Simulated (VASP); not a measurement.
**TiClO with rev-vdW-DF2: from relaxation to properties**

What structure and properties does rev-vdW-DF2 give TiClO, and how near are they to the measured ones? The steps: relaxing cell and atoms (rev-vdW-DF2), second relaxation, density, ELF and potential (rev-vdW-DF2), band structure (rev-vdW-DF2), total and projected DOS (rev-vdW-DF2), zone-centre phonons (rev-vdW-DF2), volume scan with rev-vdW-DF2 and fit for rev-vdW-DF2. The start is a cell from a database of measured crystal structures.

Calculated with VASP 6.6.1; rev-vdW-DF2, no spin polarisation; plane waves and PAW (Ti_sv, Cl, O).

**What experiment says.**

“Spin-Peierls transition in TiOCl” (2005, arxiv:cond-mat/0503203) reports for TiOCl, basic (average) orthorhombic structure, by single-crystal synchrotron XRD (gas-transport grown crystal, 10 K): lattice constant a (a of basic cell) 3.7829 Å [average (basic) cell of the commensurately modulated spin-Peierls phase at 10 K]; lattice constant b (b0 of basic cell; the superstructure has 2*b0) 3.3415 Å [average (basic) cell of the spin-Peierls phase at 10 K; the true b axis is doubled]; lattice constant c (c of basic cell, layer stacking direction) 8.0305 Å [average (basic) cell of the commensurately modulated spin-Peierls phase at 10 K].

For TiOCl, orthorhombic layered oxyhalide, ambient-pressure phase (powdered crystals with preferred orientation, helium pressure medium, 300 K), “Mott-Hubbard gap closure and structural phase transition in the oxyhalides TiOBr and TiOCl under pressure” (2008, arxiv:0806.2396) gives, by synchrotron x-ray powder diffraction: bulk modulus (B0 at zero pressure from Murnaghan fit, V0 fixed) 31 ± 0.9 GPa [Murnaghan fit to room-temperature compression data, with V0 fixed at a literature value].

“Symmetry disquisition on the TiOX phase diagram” (2007, arxiv:0704.0170) reports for TiOCl, high-temperature orthorhombic, by polarised Raman, 532 nm (single crystal, chemical vapour transport, 300 K): Raman mode (Ag mode 1 (mainly Cl motion along c)) 203 cm⁻¹; Raman mode (Ag mode 2 (mainly Ti motion along c)) 364.8 cm⁻¹; Raman mode (Ag mode 3 (mainly O motion along c)) 430.9 cm⁻¹.

This is a report of a sequence of runs, with most program output left out.

The database entry behind the starting cell differs from later determinations by our own check (old inner coordinates), so it need not match the best structure at ambient conditions.

### Step 1. The starting structure

Before any relaxation, the start is as follows. Symmetry: Pmmn, No. 59, orthorhombic system. The conventional cell has a = 3.380 Å, b = 3.790 Å, c = 8.030 Å, α = 90.00°, β = 90.00°, γ = 90.00°. Nearest to Ti lie 4 O at 1.95 to 2.26 Å and 2 Cl at 2.32 Å. Cl has 2 Ti at 2.32 Å nearest. Nearest to O lie 4 Ti at 1.95 to 2.26 Å. Farther neighbours and most contacts between anions are not listed.

Coordinates:

```xyz
6
Lattice="3.3800 0.0000 0.0000 0.0000 3.7900 0.0000 0.0000 0.0000 8.0300" Properties=species:S:1:pos:R:3 pbc="T T T"
Ti    0.0000    1.8950    0.9797
Ti    1.6900    0.0000    7.0503
Cl    1.6900    1.8950    2.5696
Cl    0.0000    0.0000    5.4604
O     1.6900    1.8950    7.5080
O     0.0000    0.0000    0.5220
```

### Step 2. Relaxing cell and atoms (rev-vdW-DF2)

Properties are meant for the cell that this level of theory prefers, so cell and atoms are relaxed first (ISIF = 3) until forces and stress are small; EDIFFG sets the threshold. rev-vdW-DF2 revises the exchange of vdW-DF2 for solids. LUSE_VDW switches on a nonlocal correlation term for dispersion.

File INCAR:

```
SYSTEM = TiClO
PREC = Accurate
ENCUT = 520
EDIFF = 1E-06
NELM = 100
ISMEAR = 0
SIGMA = 0.05
LREAL = .FALSE.
ALGO = Normal
GGA = MK
AGGAC = 0
LUSE_VDW = .TRUE.
PARAM1 = 0.1234
PARAM2 = 0.711357
ZAB_VDW = -1.8867
LASPH = .TRUE.
NBANDS = 31
LORBIT = 11
LWAVE = .FALSE.
LCHARG = .FALSE.
KPAR = 4
IBRION = 2
NSW = 60
ISIF = 3
EDIFFG = -0.01
```

File POSCAR:

```
TiClO
1.0
    3.3800000000      0.0000000000      0.0000000000
    0.0000000000      3.7900000000      0.0000000000
    0.0000000000      0.0000000000      8.0300000000
Ti Cl O
2 2 2
Direct
    0.0000000000      0.5000000000      0.1220000000
    0.5000000000      0.0000000000      0.8780000000
    0.5000000000      0.5000000000      0.3200000000
    0.0000000000      0.0000000000      0.6800000000
    0.5000000000      0.5000000000      0.9350000000
    0.0000000000      0.0000000000      0.0650000000
```

File KPOINTS:

```
Automatic mesh
0
Gamma
7 6 3
0 0 0
```

The projector-augmented-wave data sets are Ti_sv, Cl and O (PBE family, release 64).

On the command line:

```
> mpirun -np 4 vasp_std
```

Elapsed: 41 min, on 4 MPI ranks of Intel Xeon Platinum 8488C (Sapphire Rapids), shared host; peak memory 2.1 GiB; 2.7 h of CPU time.

This run has no spin polarisation, although Ti can carry a moment. The k-mesh is coarse for a metal. The PAW data sets were made with PBE, which is usual practice but a small mismatch for other functionals. The run keeps the 8 symmetry operations of its start, so it cannot find a distortion of lower symmetry.

The steps of the relaxation (22 of 28):

```csv
step,energy less that of the first step (eV),largest force (eV/Å),pressure (GPa),volume (Å³)
1,0.0000,1.6415,0.29,102.87
2,-0.2034,0.3748,-1.39,103.29
4,-0.3452,0.3589,-0.64,101.43
5,-0.3531,0.5179,-0.30,100.91
6,-0.3816,0.4379,-0.05,100.33
7,-0.3866,0.5505,0.16,99.95
9,-0.4460,0.6996,-0.37,99.19
10,-0.4084,0.8728,-1.46,98.03
11,-0.4512,0.6161,-0.58,98.89
13,-0.5014,0.2688,0.68,97.09
14,-0.5345,0.2548,0.55,97.02
15,-0.5672,0.2519,0.43,96.84
16,-0.4538,0.5422,0.68,96.24
18,-0.5812,0.1563,-0.13,97.25
19,-0.5814,0.1857,-0.22,97.32
20,-0.5852,0.0753,0.20,97.08
22,-0.5869,0.0346,-0.13,97.41
23,-0.5869,0.0348,-0.14,97.43
24,-0.5873,0.0141,-0.06,97.34
25,-0.5873,0.0186,0.00,97.31
27,-0.5873,0.0129,-0.01,97.32
28,-0.5873,0.0098,-0.03,97.30
```

```csv
"conventional cell, symmetrised",before,after,change
a (Å),3.380,3.253,-3.8 %
b (Å),3.790,3.999,+5.5 %
c (Å),8.030,7.482,-6.8 %
volume (Å³/atom),17.14,16.22,-5.4 %
```

The atoms that moved most (Å, as changes of fractional coordinates times the final cell):

```csv
atom,dx,dy,dz,length
Ti2,0.000,0.000,0.232,0.232
Ti1,0.000,0.000,-0.232,0.232
O5,0.000,0.000,-0.113,0.113
O6,0.000,0.000,0.113,0.113
Cl3,0.000,0.000,0.073,0.073
Cl4,0.000,0.000,-0.073,0.073
```

The relaxed structure:

```xyz
6
Lattice="3.2526 0.0000 0.0000 0.0000 3.9986 0.0000 0.0000 0.0000 7.4816" Properties=species:S:1:pos:R:3 pbc="T T T"
Ti    0.0000    1.9993    0.6805
Ti    1.6263    0.0000    6.8011
Cl    1.6263    1.9993    2.4667
Cl    0.0000    0.0000    5.0148
O     1.6263    1.9993    6.8820
O     0.0000    0.0000    0.5996
```

This step gave:

```yaml
electrons: 50
bands: 31
irreducible_k_points: 32
symmetry_operations: 8
free_energy_toten: -32.87 eV
energy_at_zero_smearing: -32.87 eV
fermi_energy: 5.112 eV
pressure: -0.03427 GPa
metallic: yes
scf_cycles_over_all_ionic_steps: 220
```

It ends with a largest force of 0.010 eV/Å and a pressure of -0.03 GPa. The volume lies -5.4 % from that of the database's start, which holds the thermal and zero-point expansion of its experiment.

### Step 3. Second relaxation

A relaxation keeps the plane waves of the cell it began with, so it is repeated from the new cell, on a basis made for it.

INCAR is that of step 2.

File POSCAR:

```
TiClO
1.0
    3.2525824216      0.0000000000      0.0000000000
    0.0000000000      3.9985872226      0.0000000000
    0.0000000000      0.0000000000      7.4815555595
Ti Cl O
2 2 2
Direct
    0.0000000000      0.5000000000      0.0909541037
    0.5000000000      0.0000000000      0.9090458963
    0.5000000000      0.5000000000      0.3297084860
    0.0000000000      0.0000000000      0.6702915140
    0.5000000000      0.5000000000      0.9198610333
    0.0000000000      0.0000000000      0.0801389667
```

KPOINTS is that of step 2.

On the command line:

```
> mpirun -np 4 vasp_std
```

The job ended after 96 s (4 MPI ranks; peak memory 1.9 GiB; 6.3 min of CPU time).

Little changed from the start: no atom moved by 0.005 Å and no cell edge by 0.1 %.

This step gave:

```yaml
free_energy_toten: -32.86 eV
energy_at_zero_smearing: -32.86 eV
pressure: -9.12e-4 GPa
scf_cycles_over_all_ionic_steps: 15
```

It ends with a largest force of 0.010 eV/Å and a pressure of 0.00 GPa. The volume moved by under 0.01 %: the run met its threshold at the first step.

### Step 4. Density, ELF and potential (rev-vdW-DF2)

A single point on the relaxed cell gives a clean self-consistent state, with density, ELF and potential written out.

INCAR, as its differences from that of step 3:

```diff
@@ -19,7 +19,5 @@
 LWAVE = .FALSE.
-LCHARG = .FALSE.
-KPAR = 4
-IBRION = 2
-NSW = 60
-ISIF = 3
-EDIFFG = -0.01
+LCHARG = .TRUE.
+ISIF = 2
+LELF = .TRUE.
+LVHAR = .TRUE.
```

POSCAR is that of step 3.

KPOINTS is that of step 3.

On the command line:

```
> mpirun -np 4 vasp_std
```

The job ended after 54 s (4 MPI ranks; peak memory 1.1 GiB; 3.6 min of CPU time).

Numbers from this step:

```yaml
scf_cycles: 15
bands: 32
pressure: -0.004017 GPa
```

Valence electrons inside each PAW sphere by angular momentum. Sphere charges, by row:

```csv
atom,s (e),p (e),d (e),tot (e)
Ti1,2.174,6.198,1.896,10.27
Ti2,2.174,6.198,1.896,10.27
Cl3,1.611,3.525,0,5.136
Cl4,1.611,3.525,0,5.136
O5,1.561,3.482,0,5.044
O6,1.561,3.482,0,5.044
```

ELF in the ac plane at fractional y = 0.000, with atoms of Ti and Cl and O within 0.2 Å of it. It is the smooth field of the valence electrons, not physical close to the nuclei.

Values, 24 rows by 14 columns, each cell a mean:
```
0.64 0.57 0.34 0.16 0.24 0.52 0.74 0.80 0.72 0.45 0.21 0.18 0.39 0.59
0.27 0.21 0.11 0.14 0.37 0.74 0.92 0.95 0.91 0.67 0.31 0.12 0.12 0.23
0.16 0.12 0.08 0.13 0.36 0.72 0.90 0.94 0.89 0.65 0.31 0.11 0.08 0.13
0.48 0.41 0.26 0.15 0.23 0.44 0.61 0.67 0.59 0.39 0.20 0.16 0.29 0.43
0.77 0.76 0.66 0.43 0.21 0.19 0.24 0.26 0.23 0.18 0.25 0.48 0.69 0.76
0.80 0.82 0.85 0.81 0.60 0.27 0.11 0.08 0.12 0.33 0.65 0.82 0.85 0.82
0.56 0.69 0.83 0.86 0.80 0.52 0.20 0.10 0.23 0.60 0.82 0.86 0.81 0.66
0.28 0.52 0.77 0.86 0.82 0.59 0.23 0.10 0.27 0.67 0.83 0.85 0.75 0.46
0.61 0.72 0.83 0.86 0.79 0.53 0.18 0.07 0.21 0.62 0.81 0.86 0.82 0.69
0.87 0.88 0.87 0.84 0.72 0.41 0.11 0.04 0.14 0.50 0.76 0.85 0.88 0.88
0.87 0.86 0.82 0.73 0.54 0.22 0.05 0.02 0.06 0.29 0.58 0.75 0.83 0.87
0.75 0.72 0.63 0.47 0.24 0.07 0.02 0.01 0.02 0.10 0.28 0.50 0.65 0.73
0.34 0.29 0.19 0.09 0.03 0.01 0.01 0.01 0.01 0.01 0.04 0.10 0.20 0.30
0.06 0.04 0.03 0.01 0.01 0.01 0.01 0.01 0.01 0.01 0.01 0.01 0.03 0.05
0.00 0.00 0.00 0.01 0.01 0.01 0.01 0.01 0.01 0.01 0.01 0.01 0.00 0.00
0.00 0.00 0.00 0.01 0.01 0.01 0.01 0.02 0.01 0.01 0.01 0.01 0.00 0.00
0.02 0.02 0.01 0.01 0.01 0.01 0.01 0.01 0.01 0.01 0.01 0.01 0.01 0.02
0.21 0.17 0.10 0.04 0.02 0.01 0.01 0.01 0.01 0.01 0.02 0.05 0.11 0.18
0.57 0.52 0.38 0.21 0.08 0.02 0.01 0.01 0.01 0.03 0.10 0.24 0.41 0.53
0.82 0.79 0.72 0.55 0.29 0.09 0.03 0.02 0.03 0.12 0.34 0.58 0.74 0.80
0.75 0.79 0.81 0.73 0.51 0.20 0.06 0.03 0.06 0.26 0.56 0.75 0.81 0.78
0.42 0.61 0.79 0.79 0.58 0.22 0.06 0.04 0.07 0.29 0.63 0.80 0.77 0.58
0.52 0.67 0.80 0.73 0.39 0.12 0.09 0.10 0.09 0.16 0.46 0.75 0.79 0.64
0.77 0.79 0.74 0.46 0.19 0.19 0.30 0.34 0.28 0.18 0.22 0.52 0.76 0.79
```
Columns run along a (3.3 Å), rows up along c (7.5 Å). Atoms in or near the plane, at fractional coordinates: Ti at (0.50, 0.91), Cl at (0.00, 0.67), O at (0.00, 0.08).

Electrostatic potential energy in the ac plane at fractional y = 0.000, with atoms of Ti and Cl and O within 0.2 Å of it. With pseudopotentials it is smooth inside the atoms' cores, unlike the true potential.

Ten even steps from '_' (-74 eV) to '@' (5 eV), each cell a mean:
```
@@@@%%%%##++--::....::--++##%%%%@@
@@@@%%%%**==::..____..::==**%%%%@@
@@@@%%%%**==::..____..::==**%%%%@@
@@@@@@%%##**==--::::--==**##%%@@@@
%%%%%%%%%%%%##**++++**##%%%%%%%%%%
--==++##%%%%%%%%%%%%%%%%%%%%##++==
______==##%%@@@@@@@@@@@@%%##==____
______..**%%@@@@@@@@@@@@%%**..____
______--##@@@@@@@@@@@@@@@@##--____
::--==##%%@@@@@@@@@@@@@@@@%%##==--
%%%%%%@@@@@@@@@@@@@@@@@@@@@@@@%%%%
@@@@@@@@@@@@@@@@@@@@@@@@@@@@@@@@@@
@@@@@@@@@@@@@@@@@@@@@@@@@@@@@@@@@@
@@@@@@@@@@@@@@@@@@@@@@@@@@@@@@@@@@
@@@@@@@@@@@@@@@@@@@@@@@@@@@@@@@@@@
@@@@@@@@@@@@@@@@@@@@@@@@@@@@@@@@@@
@@@@@@@@@@@@@@@@@@@@@@@@@@@@@@@@@@
@@@@@@@@@@@@@@@@@@@@@@@@@@@@@@@@@@
@@@@@@@@@@@@@@@@@@@@@@@@@@@@@@@@@@
%%%%@@@@@@@@@@@@@@@@@@@@@@@@@@@@%%
--==++%%@@@@@@@@@@@@@@@@@@@@%%++==
--::::**@@@@@@@@@@@@@@@@@@@@**::::
::::--##%%%%%%%%%%%%%%%%%%%%##--::
++++##%%%%%%**++++++++**%%%%%%##++
```
Columns run along a (3.3 Å; values clipped at the 3rd and 97th percentile), rows up along c (7.5 Å). Atoms in or near the plane, at fractional coordinates: Ti at (0.50, 0.91), Cl at (0.00, 0.67), O at (0.00, 0.08).

Valence density in the ac plane at fractional y = 0.000, with atoms of Ti and Cl and O within 0.2 Å of it. It is the smooth field of the valence electrons, not physical close to the nuclei.

Ten steps, logarithmic in the rise over the least value, from '_' (0 e/Å³) to '@' (13 e/Å³), each cell a mean:
```
----------==**%%%%%%%%**==--------
::::::::--++##@@@@@@@@##++--::::::
......::--++##@@@@@@@@##++--::....
::::::::--==**########**==--::::::
==------------========------------
++++++====--::::::::::::--====++++
++++++++==--::........::--==++++++
..--++++++--::........::--++++++--
==++++++==--::........::--==++++++
++++++==--::....____....::--==++++
====--::::..____________..::::--==
::::......________________......::
__________________________________
__________________________________
__________________________________
__________________________________
__________________________________
__________________________________
::::....____________________....::
++====--::..____________..::--====
####**==--::..________..::--==**##
%%%%##**==::............::==**##%%
%%%%##++==--::::::::::::--==++##%%
****++==------==++++==------==++**
```
Columns run along a (3.3 Å), rows up along c (7.5 Å). Atoms in or near the plane, at fractional coordinates: Ti at (0.50, 0.91), Cl at (0.00, 0.67), O at (0.00, 0.08).

In this run the pressure is 0.00 GPa, small enough to go on.

### Step 5. Band structure (rev-vdW-DF2)

Levels along the symmetry lines show where the bands peak and cross; KPOINTS_OPT computes them in the converged potential.

INCAR, as its differences from that of step 4:

```diff
@@ -16,8 +16,6 @@
 LASPH = .TRUE.
-NBANDS = 31
+NBANDS = 41
 LORBIT = 11
 LWAVE = .FALSE.
-LCHARG = .TRUE.
-ISIF = 2
-LELF = .TRUE.
-LVHAR = .TRUE.
+LCHARG = .FALSE.
+KPAR = 4
```

POSCAR is that of step 4.

KPOINTS is that of step 4.

File KPOINTS_OPT:

```
Line mode
16
Line-mode
Reciprocal
  0.00000000   0.00000000   0.00000000 GAMMA
  0.50000000   0.00000000   0.00000000 X

  0.50000000   0.00000000   0.00000000 X
  0.50000000   0.50000000   0.00000000 S

  0.50000000   0.50000000   0.00000000 S
  0.00000000   0.50000000   0.00000000 Y

  0.00000000   0.50000000   0.00000000 Y
  0.00000000   0.00000000   0.00000000 GAMMA

  0.00000000   0.00000000   0.00000000 GAMMA
  0.00000000   0.00000000   0.50000000 Z

  0.00000000   0.00000000   0.50000000 Z
  0.50000000   0.00000000   0.50000000 U

  0.50000000   0.00000000   0.50000000 U
  0.50000000   0.50000000   0.50000000 R

  0.50000000   0.50000000   0.50000000 R
  0.00000000   0.50000000   0.50000000 T

  0.00000000   0.50000000   0.50000000 T
  0.00000000   0.00000000   0.50000000 Z

  0.00000000   0.50000000   0.00000000 Y
  0.00000000   0.50000000   0.50000000 T

  0.50000000   0.00000000   0.50000000 U
  0.50000000   0.00000000   0.00000000 X

  0.50000000   0.50000000   0.00000000 S
  0.50000000   0.50000000   0.50000000 R
```

On the command line:

```
> mpirun -np 4 vasp_std
```

It took 3.9 min on 4 MPI ranks; peak memory 1.9 GiB.

Numbers from this step:

* SCF cycles: 16
* bands: 41
* pressure: 0.003619 GPa

Electronic bands along the path, in eV, zero at the Fermi level; # counts the bands kept:

```csv
point,#10,#11,#12,#13,#14,#15,#16,#17
Γ,-3.16,-3.15,-2.77,-0.69,-0.36,0.52,0.68,1.03
0.47 of the way,-3.48,-3.46,-3.46,-0.62,-0.07,0.34,1.05,1.17
X,-4.04,-3.16,-3.16,-0.76,-0.76,0.98,0.98,1.46
0.47 of the way,-4.35,-3.25,-3.25,-0.15,-0.15,1.00,1.00,1.59
S,-4.46,-3.43,-3.43,0.94,0.94,1.18,1.18,1.43
0.47 of the way,-4.05,-3.45,-3.45,0.59,0.59,1.15,1.15,1.54
Y,-3.81,-3.14,-3.14,0.08,0.08,1.26,1.26,1.64
0.47 of the way,-3.47,-3.30,-2.95,-0.27,0.23,0.52,0.97,1.38
Γ,-3.16,-3.15,-2.77,-0.69,-0.36,0.52,0.68,1.03
0.53 of the way,-3.30,-3.22,-2.85,-0.69,-0.34,0.55,0.67,0.98
Z,-3.31,-3.20,-2.95,-0.69,-0.31,0.59,0.66,0.92
0.53 of the way,-3.63,-3.56,-3.07,-0.73,-0.21,0.32,1.15,1.20
U,-4.32,-3.17,-3.17,-0.72,-0.72,0.94,0.94,1.43
0.47 of the way,-4.40,-3.18,-3.18,-0.15,-0.15,0.98,0.98,1.55
R,-4.50,-3.32,-3.32,0.98,0.98,1.14,1.14,1.39
0.53 of the way,-4.18,-3.39,-3.39,0.57,0.57,1.24,1.24,1.57
T,-3.13,-3.04,-3.04,0.09,0.09,1.26,1.26,1.64
0.47 of the way,-3.17,-3.07,-2.97,-0.27,0.22,0.51,1.00,1.33
Z,-3.31,-3.20,-2.95,-0.69,-0.31,0.59,0.66,0.92
jump to Y,-3.81,-3.14,-3.14,0.08,0.08,1.26,1.26,1.64
0.47 of the way,-3.34,-3.13,-3.13,0.09,0.09,1.26,1.26,1.64
T,-3.13,-3.04,-3.04,0.09,0.09,1.26,1.26,1.64
jump to U,-4.32,-3.17,-3.17,-0.72,-0.72,0.94,0.94,1.43
0.47 of the way,-4.14,-3.16,-3.16,-0.74,-0.74,0.96,0.96,1.45
X,-4.04,-3.16,-3.16,-0.76,-0.76,0.98,0.98,1.46
jump to S,-4.46,-3.43,-3.43,0.94,0.94,1.18,1.18,1.43
```

Of the projections kept (Ti, Cl, O), the largest for each band there; the rest of the weight can lie on other orbitals:

```csv
point,#10,#11,#12,#13,#14,#15,#16,#17
Γ,Cl 0.72,Cl 0.69,Cl 0.78,Ti 1.00,Ti 0.83,Ti 0.86,Ti 0.95,Ti 0.89
X,Cl 0.56,Cl 0.85,Cl 0.85,Ti 0.82,Ti 0.82,Ti 0.96,Ti 0.96,Ti 0.95
S,Cl 0.76,Cl 0.87,Cl 0.87,Ti 0.93,Ti 0.93,Ti 0.87,Ti 0.87,Ti 0.88
Y,Cl 0.75,Cl 0.83,Cl 0.83,Ti 0.92,Ti 0.92,Ti 0.93,Ti 0.93,Ti 0.85
Γ,Cl 0.72,Cl 0.69,Cl 0.78,Ti 1.00,Ti 0.83,Ti 0.86,Ti 0.95,Ti 0.89
Z,Cl 0.87,Cl 0.82,Cl 0.78,Ti 1.00,Ti 0.83,Ti 0.83,Ti 0.95,Ti 0.91
```

There is no gap at this level.

Of the bands kept, 2 cross the Fermi level on this path.

### Correction: an open shell run without spin

The ground-state single point of TiClO at rev-vdW-DF2, like the other runs here, doesn't set ISPIN = 2, so both spins are forced to be alike. But each Ti is trivalent here and keeps one d electron. Without moments those electrons fill bands in part here, and the cell comes out metallic. VASP doesn't warn of that.

Below, "first run" is the ground-state single point of TiClO at rev-vdW-DF2. The reruns are single points on the same cell, with spin, from two arrangements of starting moments. Changes from the first run's INCAR to the last run's:

```diff
-NELM = 100
+NELM = 400
-NBANDS = 31
+NBANDS = 40
-LELF = .TRUE.
+ISPIN = 2
+LMAXMIX = 4
+MAGMOM = 1 1 0 0 0 0
```

Started by `mpirun -np 4 vasp_std`, the last run ends with:

```text
DAV:  17    -0.328640905894E+02   -0.15861E-05   -0.11145E-06  4088   0.691E-03    0.450E-03
DAV:  18    -0.328640916363E+02   -0.10470E-05   -0.19602E-06  4632   0.885E-03    0.266E-03
DAV:  19    -0.328640918044E+02   -0.16801E-06   -0.36426E-07  3104   0.457E-03
   1 F= -.32864092E+02 E0= -.32862472E+02  d E =-.324046E-02  mag=     0.0003
```

The runs side by side:

| run | ISPIN | energy less the first run's (meV/Ti) | largest moment on Ti (μB) | gap (eV) | wall time |
| --- | --- | --- | --- | --- | --- |
| first run | 1 | 0 | 0.00 | none | 54 s on 4 ranks |
| the same again | 1 | 0 | 0.00 | none | 53 s on 4 ranks |
| antiparallel start | 2 | 0 | 0.00 | none | 1.8 min on 4 ranks |
| parallel start | 2 | 0 | 0.00 | none | 2.3 min on 4 ranks |

The first run was on 4 MPI ranks of Intel Xeon Platinum 8488C (Sapphire Rapids), shared host. The later ones used another build of VASP 6.6.1, on AMD EPYC (Zen 3, Zen 4 and Zen 5) in virtual machines on shared hosts, so their times compare only roughly.

The moments die out from both starts, so with this functional and cell, spin alone changes nothing. The lowest state still has no gap, as is common for a semilocal functional, which spreads d electrons too much. So both starts were also run with a picked Hubbard U of 3 eV on Ti 3d (3.7 min on 4 ranks, 2 runs). The parallel start then ends lowest, with 0.16 μB on Ti and still no gap. The real compound is a Mott insulator, so none of these runs, nor the metal above, describes its electronic state. Only these two arrangements were tried, and the structure wasn't relaxed with spin. All other results above describe the state without moments.

(Part 1 of 2 ends here.)

[Lines on the potential files, build, host, timing and source positions are cut from VASP's logs without a mark.]

[Logs are printed without paths, hosts, clocks, repeated set-up lines and the standing remarks that a program may print on its own settings, such as how far it seeks lower states.]

[Hosts, paths, dates, database ids (printed as entryN), source tags and the programs' standing remarks are cut or masked in the printed files.]

[A measured line is paired with the nearest computed mode of its activity, which favours agreement.]

[In band tables of VASP the shares of atoms and orbitals are scaled to a sum of 1 inside the atoms' spheres.]
